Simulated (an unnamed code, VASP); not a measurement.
# TiTe2 in two plane-wave programs, part 3 of 3

One calculation is typed for both programs; each brings its own data sets. How far apart do they land? The cell is taken from a series of runs on this material, whose earlier steps may have relaxed, scaled, displaced or heated it; both programs get it as it stands.

VASP 6.6.1 and the unnamed code.

So far: The starting structure; the unnamed code: zone-centre phonons, PBE, pair 1; VASP: zone-centre phonons, PBE, pair 1; Side by side.

## 5. The unnamed code: zone-centre phonons, PBE, pair 2

Level of this step: the unnamed code beside VASP: Kohn-Sham DFT, plane waves, PBE (unnamed code).

Second derivatives magnify differences that forces hide, and they need a tight electronic threshold.

The cell is taken from a series of runs on this material, whose earlier steps may have relaxed, scaled, displaced or heated it; both programs get it as it stands.

Contents of input.yaml:

```yaml
crystal:
  lattice:
    - [3.7539879042, 0.0, 0.0]
    - [-1.8769939521, 3.3485803573, 0.0]
    - [0.0, 0.0, 30.424]
  atoms:
    - { symbol: Ti, position: [0.0, 0.0, 0.328687878] }
    - { symbol: Te, position: [0.3311037806, 0.6622075612, 0.3851322293] }
    - { symbol: Te, position: [0.6688962194, 0.3377924388, 0.2722435267] }
  periodic: [true, true, false]
kpoints:
  mp_grid: { grid: [12, 12, 1] }
hamiltonian:
  xc: pbe
  pseudopotentials: { kind: paw, paw: { folder: soft_1 } }
scf:
  occupations: { method: methfessel_paxton, width: 0.2 }
output:
  eigenvalues: true
phonons:
  method: dfpt
```

Command:

```console
$ dft run input.yaml --threads 8 --pin off --max-ram 16384MiB --backend cpu --events-out ev --progress --plain --runs-dir out
```

Numbers of over 12 decimals in the logs are rounded to 6 here.

Log:

```text
[...]
Crystal: 3 atoms, lattice volume = 382.446 Å³
Basis set: ecut = 420 eV, 7505 PW (Γ), exchange–correlation on 54×54×432 points (8 copies of the dense FFT grid, shifted against one another)
Bands: 27, of which v1, the nominal top of the filled ones, is band 22 counted from 1 (21 counted from 0)
Symmetry: 4 space group operations
[...]
k-point 2: bands = [... 18 lower, -6.3463, -6.1899, -5.7389, -5.0227, -4.5847, -3.6971, -3.5027, -2.6871, ... 1 higher]
  k-point 42: bands = [... 18 lower, -7.4882, -7.0947, -7.0754, -6.4715, -4.1090, -3.8374, -3.5621, -2.9674, ... 1 higher]
[...]
ASR residual: 1.217e-4 → 0.000e0 eV/Å²; symmetrization residual: 2.880e-5 eV/Å²
[...]
ASR residual per site (eV/Å²): 1.22e-4 2.19e-5 2.56e-5
  Γ frequencies (cm⁻¹): 0.00 0.00 0.00 91.99 92.59 131.79 140.08 143.51 252.22
[...]
[key lines of the parts left out:]
SCF converged after 12 iterations
Free energy (F): -16461.835868 eV
Fermi energy:    -4.891512 eV
```

Run time: 29 s. Hardware: 8 threads of AMD EPYC 9B45 (Zen 5), shared host; peak memory 2.1 GiB.

## 6. VASP: zone-centre phonons, PBE, pair 2

The same cell, functional, mesh and smearing now go to VASP, with its own data sets.

Contents of INCAR:

```
SYSTEM = TiTe2
PREC = Accurate
ENCUT = 500
EDIFF = 1E-08
NELM = 120
ISMEAR = 1
SIGMA = 0.2
LREAL = .FALSE.
ALGO = Normal
GGA = PE
NBANDS = 18
LASPH = .TRUE.
LORBIT = 11
LWAVE = .FALSE.
LCHARG = .FALSE.
ISIF = 2
LDIPOL = .TRUE.
IDIPOL = 3
DIPOL = 0.5 0.5 0.329
LVHAR = .TRUE.
IBRION = 8
GGA_COMPAT = .FALSE.
NELMDL = -8
KPAR = 2
```

Contents of POSCAR:

```
TiTe2
1.0
    3.7539879042      0.0000000000      0.0000000000
   -1.8769939521      3.3485803573      0.0000000000
    0.0000000000      0.0000000000     30.4240000000
Ti Te
1 2
Direct
    0.0000000000      0.0000000000      0.3286878780
    0.3311037806      0.6622075612      0.3851322293
    0.6688962194      0.3377924388      0.2722435267
```

Contents of KPOINTS:

```
Automatic mesh
0
Gamma
12 12 1
0 0 0
```

The projector-augmented-wave data sets are Ti_sv and Te (PBE family, release 64).

Command:

```console
$ mpirun -np 2 vasp_std
```

Log:

```text
[... set-up lines as in an earlier step ...]
 entering main loop
       N       E                     dE             d eps       ncg     rms          rms(c)
DAV:   1     0.150906122391E+03    0.15091E+03   -0.98828E+03  1892   0.935E+02
DAV:   2     0.178177402801E+01   -0.14912E+03   -0.14616E+03  2052   0.221E+02
DAV:   3    -0.174773215286E+02   -0.19259E+02   -0.19162E+02  2828   0.719E+01
DAV:   4    -0.185632094942E+02   -0.10859E+01   -0.10816E+01  2130   0.169E+01
[...]
DAV:  31    -0.161717136497E+02   -0.27498E-07    0.51736E-10  1228   0.958E-05    0.648E-05
DAV:  32    -0.161717136701E+02   -0.20322E-07    0.56903E-10  1114   0.711E-05    0.171E-05
DAV:  33    -0.161717136758E+02   -0.57362E-08    0.73469E-10   996   0.319E-05
   1 F= -.16171714E+02 E0= -.16172744E+02  d E =0.308952E-02
 Linear response reoptimize wavefunctions to high precision
DAV:   1    -0.161717136793E+02   -0.35120E-08    0.73906E-10  1258   0.193E-05
DAV:   2    -0.161717136793E+02   -0.23647E-10    0.75333E-10   988   0.874E-06
 Linear response DOF=           6
 Linear response progress:
[...]
RMM:  13    -0.424153029956E-01    0.18592E-07   -0.29969E-07  4203   0.182E-04    0.126E-05
RMM:  14    -0.424153179845E-01   -0.14989E-07    0.29862E-08  4078   0.102E-04    0.546E-06
RMM:  15    -0.424153228890E-01   -0.49045E-08   -0.69672E-08  4168   0.586E-05    0.246E-06
 first order change of Fermi-energy   0.11230E-02
 force on displaced ion       2 direction 2 :  -0.000  -2.779   0.186
 Linear response progress:
  Degree of freedom:   6/  6
       N       E                     dE             d eps       ncg     rms          rms(c)
RMM:   1    -0.104275682058E+00   -0.10428E+00   -0.68452E-02  3300   0.214E+00
RMM:   2    -0.783234807531E-01    0.25952E-01   -0.20526E-02  3227   0.552E-01    0.262E-01
RMM:   3    -0.741282863363E-01    0.41952E-02   -0.15056E-02  3159   0.451E-01    0.160E-01
RMM:   4    -0.729434480775E-01    0.11848E-02   -0.18700E-03  2955   0.282E-01    0.871E-02
[...]
RMM:  26    -0.732271286990E-01   -0.35643E-07   -0.13380E-08  3488   0.994E-06    0.116E-06
RMM:  27    -0.732271413662E-01   -0.12667E-07    0.50590E-09  2957   0.915E-06    0.340E-07
RMM:  28    -0.732271462266E-01   -0.48604E-08   -0.55206E-08  2466   0.858E-06    0.213E-07
 first order change of Fermi-energy   0.22643E+00
 force on displaced ion       2 direction 3 :   0.000   0.227  -2.501
 Linear response finished
```

Hardware: 2 MPI ranks of Intel Xeon 6975P-C (Granite Rapids), shared host.

From OUTCAR (step 6):

```text
  Total       -0.2411055     -1.0133714      0.0173247      0.0000000     -0.0015700      0.0000000
  in kB       -1.0100614     -4.2453092      0.0725783      0.0000000     -0.0065773      0.0000000
  external PRESSURE =      -1.7275974 kB  Pullay stress =       0.0000000 kB

 POSITION                                       TOTAL-FORCE (eV/Angst)
 -----------------------------------------------------------------------------------
      0.00000      0.00000     10.00000         0.000000     -0.000000      0.000000
      0.00000      2.21746     11.71726        -0.000000     -0.000598      0.008706
      1.87699      1.13113      8.28274         0.000000      0.000598     -0.008706
 -----------------------------------------------------------------------------------
    total drift:                                0.000000      0.000002     -0.000032

[... 1 part as in an earlier step ...]

[... 1 further part left out ...]
```

## 7. Side by side

What differs besides the data sets and the points named for the pairs above, as far as they apply: the data sets hold 44 valence electrons in the unnamed code (on its PAW soft_1 files) and 24 in VASP. Total energies have different zeros and are not compared.

Compared:

| quantity | unnamed code | VASP | difference |
| --- | --- | --- | --- |
| frequency 9 of the sorted lists (cm⁻¹) | 252.2 | 382.4 | -130.2 |

That frequency is where the two lists differ most. Here are all the zone-centre modes by rising frequency (cm⁻¹; imaginary ones negative). Three are rigid translations and should lie at zero:

| program | modes |
| --- | --- |
| unnamed code | 0.0, 0.0, 0.0, 92.0, 92.6, 131.8, 140.1, 143.5, 252.2 |
| VASP | -101.1, -0.2, -0.2, 92.0, 92.9, 131.8, 140.3, 145.3, 382.4 |

Not compared: the zone-centre modes one by one (VASP has an acoustic mode far from zero). Where the cell holds vacuum, a pressure given here is an average over it and none of the material.

## 8. What came out

```yaml
difference_in_frequency_9_of_the_sorted_lists_zone_centre_phonons_pbe_pair_1: -130 cm⁻¹
difference_in_frequency_9_of_the_sorted_lists_zone_centre_phonons_pbe_pair_2: -130 cm⁻¹
```

What this shows: The difference in frequency 9 of the sorted lists is -130 cm⁻¹ (zone-centre phonons, PBE, pair 1). The data sets hold unlike numbers of valence electrons (44 in the unnamed code and 24 in VASP), so part of the differences may come from the potentials. What causes the difference of the zone-centre phonons, PBE, pair 1 pair stays open here. What causes the difference of the zone-centre phonons, PBE, pair 2 pair stays open here. How closely two codes agree says nothing of how well the functional describes the real material.

## Going back: the dipole correction in a response run

The input of VASP's phonon run in step 6 combines linear response (IBRION = 8) with the dipole correction (LDIPOL). VASP doesn't warn of that, but in this version the combination can spoil the modes that move atoms along the normal. The modes show it: a free slab can be moved in any direction at no cost, so three of them must be zero, yet only two lie within 10 cm⁻¹ of zero.

The rerun leaves the dipole correction out. Changes to INCAR:

```diff
-LDIPOL = .TRUE.
-IDIPOL = 3
-DIPOL = 0.5 0.5 0.329
-LVHAR = .TRUE.
-KPAR = 2
+KPAR = 8
```

KPAR shares the k points among the ranks. The runs of the test:

| run | LDIPOL |
| --- | --- |
| first run | on |
| rerun | off |
| finite displacements | on |

The modes in cm⁻¹, with imaginary ones negative and each column sorted, so that a row need not be the same vibration throughout:

| no. | first run | rerun | finite displacements | unnamed code, unchanged |
| --- | --- | --- | --- | --- |
| 1 | -101.1 | -0.3 | -0.2 | 0.0 |
| 2 | -0.2 | -0.3 | 0.0 | 0.0 |
| 3 | -0.2 | -0.1 | 0.0 | 0.0 |
| 4 | 92.0 | 92.0 | 92.1 | 92.0 |
| 5 | 92.9 | 92.9 | 92.7 | 92.6 |
| 6 | 131.8 | 131.7 | 131.7 | 131.8 |
| 7 | 140.3 | 140.2 | 140.1 | 140.1 |
| 8 | 145.3 | 144.5 | 144.1 | 143.5 |
| 9 | 382.4 | 252.1 | 252.1 | 252.2 |

Finite displacements (IBRION = 6) are an independent check, and do work with the dipole correction. Row by row, the rerun and that check differ by at most 0.5 cm⁻¹. Differences are taken before rounding. The first run was on 2 MPI ranks of Intel Xeon 6975P-C (Granite Rapids), shared host. The new runs used another build of VASP 6.6.1, on 8 MPI ranks of AMD EPYC (Zen 3) in a virtual machine, shared host.

Other runs of this study shared this setting, and were rerun too (modes are numbered from the lowest):

| run | quantity | first | rerun |
| --- | --- | --- | --- |
| PBE phonon run, first cell vector 3.867 Å | mode 1 (cm⁻¹) | -101.1 | -0.5 |
|  | mode 9 (cm⁻¹) | 382.4 | 252.2 |

Row by row, the first run and the rerun differ most at no. 1 (-101.1 against -0.3 cm⁻¹) and no. 9 (382.4 against 252.1 cm⁻¹). Row by row, the rerun and the unnamed code differ by at most 1.1 cm⁻¹. The new values replace the first ones. The other numbers above are still those of the first settings.

[Lines on the potential files, build, host, timing and source positions are cut from VASP's logs without a mark.]

[Logs are printed without paths, hosts, clocks, repeated set-up lines and the standing remarks that a program may print on its own settings, such as how far it seeks lower states.]

[Hosts, paths, dates, database ids (printed as entryN), source tags and the programs' standing remarks are cut or masked in the printed files.]

[VASP runs that did not converge can be left out without a line of their own.]
